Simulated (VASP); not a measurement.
# Si7P (P-43m) in VASP: further runs

Si7P is run at these levels: PBE; tasks: single point, relaxation of cell and atoms.

Everything below comes from runs of VASP 6.6.1. Logs are shortened: lines on timing, memory, paths and dates and some standing lists are left out, and cuts for length are marked.

## (1) The cell of the first run

The structure is cubic, space group P-43m (No. 215). The conventional cell has a = 5.420 Å, b = 5.420 Å, c = 5.420 Å, α = 90.00°, β = 90.00°, γ = 90.00°. Within 3.1 Å of Si (site symmetry -42m) lie 4 Si at 2.35 Å. Within 3.1 Å of Si (site symmetry 3m) lie 3 Si at 2.35 Å and 1 P at 2.35 Å. Within 3.1 Å of P (site symmetry -43m) lie 4 Si at 2.35 Å.

## (2) Single point, PBE

INCAR reads:

```
  PREC = Accurate
  ENCUT = 500
  EDIFF = 1E-6
  ISMEAR = 0
  SIGMA = 0.1
  LREAL = F
  LASPH = T
  NELM = 120
  ALGO = Normal
  ISIF = 2
  LWAVE = F
  LCHARG = F
  GGA = PE
  NBANDS = 26
  GGA_COMPAT = F
```

KPOINTS reads:

```
Automatic mesh
0
Gamma
  4 4 4
```

POSCAR reads:

```
Si7P
1.0
    5.4200000000      0.0000000000      0.0000000000
    0.0000000000      5.4200000000      0.0000000000
    0.0000000000      0.0000000000      5.4200000000
Si P
7 1
Direct
    0.0000000000      0.5000000000      0.5000000000
    0.7500000000      0.7500000000      0.2500000000
    0.5000000000      0.0000000000      0.5000000000
    0.7500000000      0.2500000000      0.7500000000
    0.5000000000      0.5000000000      0.0000000000
    0.2500000000      0.7500000000      0.7500000000
    0.2500000000      0.2500000000      0.2500000000
    0.0000000000      0.0000000000      0.0000000000
```

Potentials or basis: VASP PAW PBE potentials, release 64 (Si, P).

Run with:

```sh
$ cat potpaw_PBE.64/Si/POTCAR potpaw_PBE.64/P/POTCAR > POTCAR
$ mpirun -np 1 vasp_std > vasp.out
```

OUTCAR:

```text
PREC = Accurate
   ENCUT = 500
   EDIFF = 1E-6
   ISMEAR = 0
   LREAL = F
   LASPH = T
   NELM = 120
   ISIF = 2
   GGA = PE

 ion  position               nearest neighbor table
   1  0.000  0.500  0.500-   2 2.35   4 2.35   6 2.35   7 2.35
   2  0.750  0.750  0.250-   1 2.35   3 2.35   5 2.35   8 2.35
   3  0.500  0.000  0.500-   2 2.35   4 2.35   6 2.35   7 2.35
   4  0.750  0.250  0.750-   1 2.35   3 2.35   5 2.35   8 2.35
   5  0.500  0.500  0.000-   2 2.35   4 2.35   6 2.35   7 2.35
   6  0.250  0.750  0.750-   1 2.35   3 2.35   5 2.35   8 2.35
   7  0.250  0.250  0.250-   1 2.35   3 2.35   5 2.35   8 2.35
   8  0.000  0.000  0.000-   2 2.35   4 2.35   6 2.35   7 2.35

  LATTYP: Found a simple cubic cell.
 ALAT       =     5.4200000000

  Lattice vectors:

 A1 = (   5.4200000000,   0.0000000000,   0.0000000000)
 A2 = (   0.0000000000,   5.4200000000,   0.0000000000)
 A3 = (   0.0000000000,   0.0000000000,   5.4200000000)

Analysis of symmetry for initial positions (statically):
=====================================================================
 Subroutine PRICEL returns:
 Original cell was already a primitive cell.

 Routine SETGRP: Setting up the symmetry group for a
 simple cubic supercell.

 Subroutine GETGRP returns: Found 24 space group operations
 (whereof 24 operations were pure point group operations)
 out of a pool of 48 trial point group operations.

The static configuration has the point symmetry T_d .

Analysis of symmetry for dynamics (positions and initial velocities):
=====================================================================
 Subroutine PRICEL returns:
 Original cell was already a primitive cell.

 Routine SETGRP: Setting up the symmetry group for a
 simple cubic supercell.

 Subroutine GETGRP returns: Found 24 space group operations
 (whereof 24 operations were pure point group operations)
 out of a pool of 48 trial point group operations.

The dynamic configuration has the point symmetry T_d .

 Subroutine INISYM returns: Found 24 space group operations
 (whereof 24 operations are pure point group operations),
 and found     1 'primitive' translations

----------------------------------------------------------------------------------------

                                     Primitive cell

  volume of cell :     159.2201

  direct lattice vectors                    reciprocal lattice vectors
[... 90 lines left out ...]
   ISIF   =      2    stress and relaxation
   ISYM   =      2    0-nonsym 1-usesym 2-fastsym
   POTIM  = 0.5000    time-step for ionic-motion
   TEBEG  =    0.0;   TEEND  =   0.0 temperature during run
   PSTRESS=    0.0 pullay stress
   NELECT =      33.0000    total number of electrons
   NUPDOWN=      -1.0000    fix difference up-down
   EMIN   =  10.00;   EMAX   =-10.00  energy-range for DOS
   EFERMI =   0.00;   METHOD = LEGACY
   ISMEAR =     0;   SIGMA  =   0.10  broadening in eV -4-tet -1-fermi 0-gaus
   EFERMI_NEDOS =   21; number of points for ismear=-14 and -15
   IALGO  =     38    algorithm
   IMIX   =      4    mixing-type and parameters
     AMIX     =   0.40;   BMIX     =  1.00
     AMIX_MAG =   1.60;   BMIX_MAG =  1.00
  volume/ion in A,a.u.               =      19.90       134.31
  Fermi-wavevector in a.u.,A,eV,Ry     =   0.968828  1.830820 12.770815  0.938628
  Thomas-Fermi vector in A             =   2.098830
   LORBIT       =      0    0 simple, 1 ext, 2 COOP (PROOUT), +10 PAW based schemes
   GGA     = PE    functional components
   LHFCALC =     F    Hartree Fock is set to
   AEXX    =    0.0000 exact exchange contribution
   IVDW    =     0    specifies the selected vdW correction
   LEPSILON=     F    determine dielectric tensor
   LRPA    =     F    only Hartree local field effects (RPA)
 non-spin polarized calculation
 Gauss-broadening in eV      SIGMA  =   0.10
  energy-cutoff  :      500.00
  volume of cell :      159.22
 maximum number of plane-waves:      4076
 NGX is ok and might be reduce to    40

 number of electron      33.0000003 magnetization

 Free energy of the ion-electron system (eV)
  ---------------------------------------------------
  ext. energy  EPLUGINS =         0.00000000
  ---------------------------------------------------
  free energy    TOTEN  =       -43.10333841 eV

  energy without entropy =      -43.08742318  energy(sigma->0) =      -43.09538079

 E-fermi :   6.7755     XC(G=0):  -9.4871

 val. band max:        6.7355369700   @ k =   0.2500   0.2500   0.0000
 cond. band min:       6.8212755313   @ k =   0.5000   0.0000   0.0000
 fundamental gap:      0.0857385613
 Fermi energy:         6.7754785396

 k-point     1 :       0.0000    0.0000    0.0000
  band No.  band energies     occupation
      1      -6.8690      2.00000
      2      -3.9492      2.00000
      3      -2.1709      2.00000
      4      -2.1709      2.00000
      5      -2.1709      2.00000
      6      -1.9401      2.00000
[... 279 lines left out ...]
     25       9.1281      0.00000
     26       9.2272      0.00000

------------------------ aborting loop because EDIFF is reached ----------------------------------------

  FORCE on cell =-STRESS in cart. coord.  units (eV):
  Direction    XX          YY          ZZ          XY          YZ          ZX
  --------------------------------------------------------------------------------------
  -------------------------------------------------------------------------------------
  Total       -0.0335482     -0.0335482     -0.0335482      0.0000000     -0.0000000      0.0000000
  in kB       -0.3375841     -0.3375841     -0.3375841      0.0000000     -0.0000000      0.0000000
  external PRESSURE =      -0.3375841 kB  Pullay stress =       0.0000000 kB

 VOLUME and BASIS-vectors are now :
 -----------------------------------------------------------------------------
  energy-cutoff  :      500.00
  volume of cell :      159.22
      direct lattice vectors                 reciprocal lattice vectors
     5.420000000  0.000000000  0.000000000     0.184501845  0.000000000  0.000000000
     0.000000000  5.420000000  0.000000000     0.000000000  0.184501845  0.000000000
     0.000000000  0.000000000  5.420000000     0.000000000  0.000000000  0.184501845

 POSITION                                       TOTAL-FORCE (eV/Angst)
 -----------------------------------------------------------------------------------
      0.00000      2.71000      2.71000         0.000000     -0.000000      0.000000
      4.06500      4.06500      1.35500        -0.066268     -0.066268      0.066268
      2.71000      0.00000      2.71000        -0.000000     -0.000000      0.000000
      4.06500      1.35500      4.06500        -0.066268      0.066268     -0.066268
      2.71000      2.71000      0.00000        -0.000000      0.000000      0.000000
      1.35500      4.06500      4.06500         0.066268     -0.066268     -0.066268
      1.35500      1.35500      1.35500         0.066268      0.066268      0.066268
      0.00000      0.00000      0.00000        -0.000000      0.000000      0.000000
 -----------------------------------------------------------------------------------
    total drift:                                0.000000     -0.000000     -0.000000

  FREE ENERGIE OF THE ION-ELECTRON SYSTEM (eV)
  ---------------------------------------------------
  free  energy   TOTEN  =       -43.1033384054 eV

  energy  without entropy=      -43.0874231836  energy(sigma->0) =      -43.09538079
```

stdout:

```text
POSCAR found type information on POSCAR SiP
 POSCAR found :  2 types and       8 ions
 scaLAPACK will be used
 LDA part: xc-table for (Slater+PW92), standard interpolation
 POSCAR, INCAR and KPOINTS ok, starting setup
 FFT: planning ... GRIDC
 FFT: planning ... GRID_SOFT
 FFT: planning ... GRID
 WAVECAR not read
 entering main loop
```

Run time: 37 s. Hardware: 1 thread of Intel Xeon 8481C, shared host; peak memory 0.24 GiB.

What came out:

| Item | Value |
| --- | --- |
| Free energy | -43.1033 eV |
| Pressure | 0.0 GPa |
| Band gap on the k mesh | zero (an odd number of electrons rules out a gap without spin polarisation) |

Caveat: an odd number of electrons without spin polarisation forces a metal; a magnetic or distorted state may lie lower.

## (3) Relaxation of cell and atoms, PBE

This run uses another cell than the first one, of 20.53 Å³/atom.

INCAR reads:

```
ALGO     = Normal         # electronic algorithm
EDIFF    = 1E-7           # SCF threshold, eV
EDIFFG   = -0.08          # ionic threshold
ENCUT    = 500            # plane-wave cutoff, eV
GGA      = PE             # functional
GGA_COMPAT= F            
IBRION   = 2              # ionic algorithm
ISIF     = 3              # what is computed and relaxed
ISMEAR   = 0              # smearing method
LASPH    = T              # aspherical terms in the spheres
LCHARG   = F              # write CHGCAR
LREAL    = F              # projectors in reciprocal space
LWAVE    = F              # write WAVECAR
NELM     = 120            # most SCF steps
NELMIN   = 4            
NSW      = 36             # ionic steps
PREC     = Accurate       # precision mode
SIGMA    = 0.2            # smearing width, eV
```

KPOINTS reads:

```
k-points
0
Gamma
  3 3 3
```

POSCAR reads:

```
Si7P
1.0
    5.4762203300      0.0000000000      0.0000000000
    0.0000000000      5.4762203300      0.0000000000
    0.0000000000      0.0000000000      5.4762203300
Si P
7 1
Direct
    0.2526152100      0.2526152100      0.2526152100
    0.0000000000      0.5000000000      0.5000000000
    0.5000000000      0.5000000000      0.0000000000
    0.5000000000      0.0000000000      0.5000000000
    0.7473847900      0.2526152100      0.7473847900
    0.7473847900      0.7473847900      0.2526152100
    0.2526152100      0.7473847900      0.7473847900
    0.0000000000      0.0000000000      0.0000000000
```

Potentials or basis: VASP PAW PBE potentials, release 64 (Si, P).

Run with:

```sh
$ cat potpaw_PBE.64/Si/POTCAR potpaw_PBE.64/P/POTCAR > POTCAR
$ mpirun -np 1 vasp_std > vasp.out
```

OUTCAR:

```text
EDIFF = 1E-7
   EDIFFG = -0.08
   ENCUT = 500
   GGA = PE
   IBRION = 2
   ISIF = 3
   ISMEAR = 0
   LASPH = T
   LREAL = F
   NELM = 120
   NELMIN = 4
   NSW = 36
   PREC = Accurate

 ion  position               nearest neighbor table
   1  0.253  0.253  0.253-   2 2.36   3 2.36   4 2.36   8 2.40
   2  0.000  0.500  0.500-   1 2.36   5 2.36   6 2.36   7 2.36
   3  0.500  0.500  0.000-   1 2.36   5 2.36   6 2.36   7 2.36
   4  0.500  0.000  0.500-   1 2.36   5 2.36   6 2.36   7 2.36
   5  0.747  0.253  0.747-   2 2.36   3 2.36   4 2.36   8 2.40
   6  0.747  0.747  0.253-   2 2.36   3 2.36   4 2.36   8 2.40
   7  0.253  0.747  0.747-   2 2.36   3 2.36   4 2.36   8 2.40
   8  0.000  0.000  0.000-   1 2.40   5 2.40   6 2.40   7 2.40

  LATTYP: Found a simple cubic cell.
 ALAT       =     5.4762203300

  Lattice vectors:

 A1 = (   5.4762203300,   0.0000000000,   0.0000000000)
 A2 = (   0.0000000000,   5.4762203300,   0.0000000000)
 A3 = (   0.0000000000,   0.0000000000,   5.4762203300)

Analysis of symmetry for initial positions (statically):
=====================================================================
 Subroutine PRICEL returns:
 Original cell was already a primitive cell.

[... 150 lines left out ...]
   NGX = 19   NGY = 19   NGZ = 19

--------------------------------------- Ionic step        1  -------------------------------------------

 number of electron      32.9999999 magnetization

 Free energy of the ion-electron system (eV)
  ---------------------------------------------------
  ext. energy  EPLUGINS =         0.00000000
  ---------------------------------------------------
  free energy    TOTEN  =       -43.10061022 eV

  energy without entropy =      -43.05434156  energy(sigma->0) =      -43.07747589

------------------------ aborting loop because EDIFF is reached ----------------------------------------

  FORCE on cell =-STRESS in cart. coord.  units (eV):
  Direction    XX          YY          ZZ          XY          YZ          ZX
  --------------------------------------------------------------------------------------
  -------------------------------------------------------------------------------------
  Total       -2.2482954     -2.2482954     -2.2482954     -0.0000000     -0.0000000      0.0000000
  in kB      -21.9341701    -21.9341701    -21.9341701     -0.0000000     -0.0000000      0.0000000
  external PRESSURE =     -21.9341701 kB  Pullay stress =       0.0000000 kB
[... 113 lines left out ...]
--------------------------------------- Ionic step        4  -------------------------------------------

 number of electron      33.0000003 magnetization

 Free energy of the ion-electron system (eV)
  ---------------------------------------------------
  ext. energy  EPLUGINS =         0.00000000
  ---------------------------------------------------
  free energy    TOTEN  =       -43.14323096 eV

  energy without entropy =      -43.10571366  energy(sigma->0) =      -43.12447231

 E-fermi :   6.7053     XC(G=0):  -9.4794

 val. band max:        6.5564144194   @ k =   0.0000   0.0000   0.0000
 cond. band min:       6.7618665072   @ k =   0.3333   0.3333   0.3333
 fundamental gap:      0.2054520878
 Fermi energy:         6.7053480789

 k-point     1 :       0.0000    0.0000    0.0000
  band No.  band energies     occupation
      1      -6.8458      2.00000
      2      -3.9495      2.00000
      3      -2.1665      2.00000
      4      -2.1665      2.00000
      5      -2.1665      2.00000
      6      -1.9460      2.00000
[... 120 lines left out ...]
  FREE ENERGIE OF THE ION-ELECTRON SYSTEM (eV)
  ---------------------------------------------------
  free  energy   TOTEN  =       -43.1432309630 eV

  energy  without entropy=      -43.1057136644  energy(sigma->0) =      -43.12447231

 reached required accuracy - stopping structural energy minimisation
```

OSZICAR:

```text
N       E                     dE             d eps       ncg     rms          rms(c)
DAV:   1     0.829088232393E+02    0.82909E+02   -0.12150E+04   168   0.122E+03
DAV:   2    -0.371282695228E+02   -0.12004E+03   -0.11570E+03   212   0.174E+02
DAV:   3    -0.436342848634E+02   -0.65060E+01   -0.64147E+01   224   0.383E+01
[... 40 lines left out ...]
DAV:   3    -0.431432404538E+02    0.46180E-04   -0.14024E-04   209   0.837E-02    0.365E-02
DAV:   4    -0.431432319236E+02    0.85302E-05   -0.13104E-04   203   0.580E-02    0.993E-03
DAV:   5    -0.431432308554E+02    0.10682E-05   -0.31042E-05   193   0.321E-02    0.116E-02
DAV:   6    -0.431432309747E+02   -0.11926E-06   -0.21236E-06   193   0.101E-02    0.667E-03
DAV:   7    -0.431432309630E+02    0.11688E-07   -0.29469E-07   164   0.313E-03
   4 F= -.43143231E+02 E0= -.43124472E+02  d E =-.411059E-02
```

Run time: 1.7 min. Hardware: 1 thread of Intel Xeon 8481C, shared host; peak memory 0.23 GiB.

Results:

```yaml
Free_energy: -43.1432 eV
Relaxed_volume: 19.92 Å³/atom
Relaxed_cell: a = 5.422 Å, b = 5.422 Å, c = 5.422 Å, α = 90.00°, β = 90.00°, γ = 90.00°
Space_group_after_relaxing_to_0.1_Å: P-43m (No. 215)
Energy_gained_by_relaxing: 5.3 meV/atom
Ionic_steps: 4
Pressure_after_relaxing: 0.1 GPa
Largest_force_after_relaxing: 0.055 eV/Å
```

Forces on the atoms (eV/Å):
```
Si  -0.032 -0.032 -0.032
Si   0.000  0.000  0.000
Si   0.000  0.000  0.000
Si   0.000  0.000  0.000
Si   0.032 -0.032  0.032
Si   0.032  0.032 -0.032
Si  -0.032  0.032  0.032
P    0.000  0.000  0.000
```

Step by step:
```
step  energy change (eV)  largest force (eV/Å)  pressure (GPa)  volume (Å³)
   1              0.0000                0.2164           -2.19       164.23
   2             -0.0338                0.1581            1.10       157.64
   3             -0.0385                0.1763            0.18       159.28
   4             -0.0426                0.0547            0.07       159.38
```

Final structure:
```yaml
crystal:
  lattice:
    - [5.42177, 0.00000, 0.00000]
    - [0.00000, 5.42177, 0.00000]
    - [0.00000, 0.00000, 5.42177]
  atoms:
    - { symbol: Si, position: [0.25087, 0.25087, 0.25087] }
    - { symbol: Si, position: [0.00000, 0.50000, 0.50000] }
    - { symbol: Si, position: [0.50000, 0.50000, 0.00000] }
    - { symbol: Si, position: [0.50000, 0.00000, 0.50000] }
    - { symbol: Si, position: [0.74913, 0.25087, 0.74913] }
    - { symbol: Si, position: [0.74913, 0.74913, 0.25087] }
    - { symbol: Si, position: [0.25087, 0.74913, 0.74913] }
    - { symbol: P, position: [0.00000, 0.00000, 0.00000] }
```

Caveat: the k points lie up to 0.39 Å⁻¹ apart in the final cell; the highest band isn't always empty, so the run may have too few bands; the relaxation stopped at a loose force limit of 0.08 eV/Å, so its end isn't a converged minimum.

The gap in the log of VASP goes by the Fermi energy; the results here count the filled bands.

Follow-up:

There is a warning in the output of one of the VASP runs behind these results (Si7P, PBE, 3×3×3 mesh):

```
Your highest band is occupied at some k-points! Unless you are
performing a calculation for an insulator or semiconductor, without
unoccupied bands, you have included TOO FEW BANDS!! Please increase
the parameter NBANDS in file INCAR to ensure that the highest band
is unoccupied at all k-points. It is always recommended to include
a few unoccupied bands to accelerate the convergence of
molecular-dynamics runs (even for insulators or semiconductors),
since the presence of unoccupied bands improves wavefunction
prediction and helps to suppress 'band-crossings'.
```

With 21 bands the highest one wasn't always empty. A run without an empty band can't tell whether further states should be occupied, and if they should, its results are off.

The run was repeated with this line in the INCAR, all else as before:

```
NBANDS = 30
```

The warning no longer appears.

|  | first run | second run |
| --- | --- | --- |
| energy per atom, σ → 0 (eV) | -5.3906 | -5.3920 |
| relaxed volume per atom (Å³) | 19.92 | 19.87 |
| relaxed length of the first cell vector (Å) | 5.422 | 5.417 |

Here the values hardly move, which could only be known by checking.

Both runs used VASP 6.6.1, the later one in a build with local bug fixes. The second took 38 s on one core of an Intel Xeon 6975P-C, on a shared host.
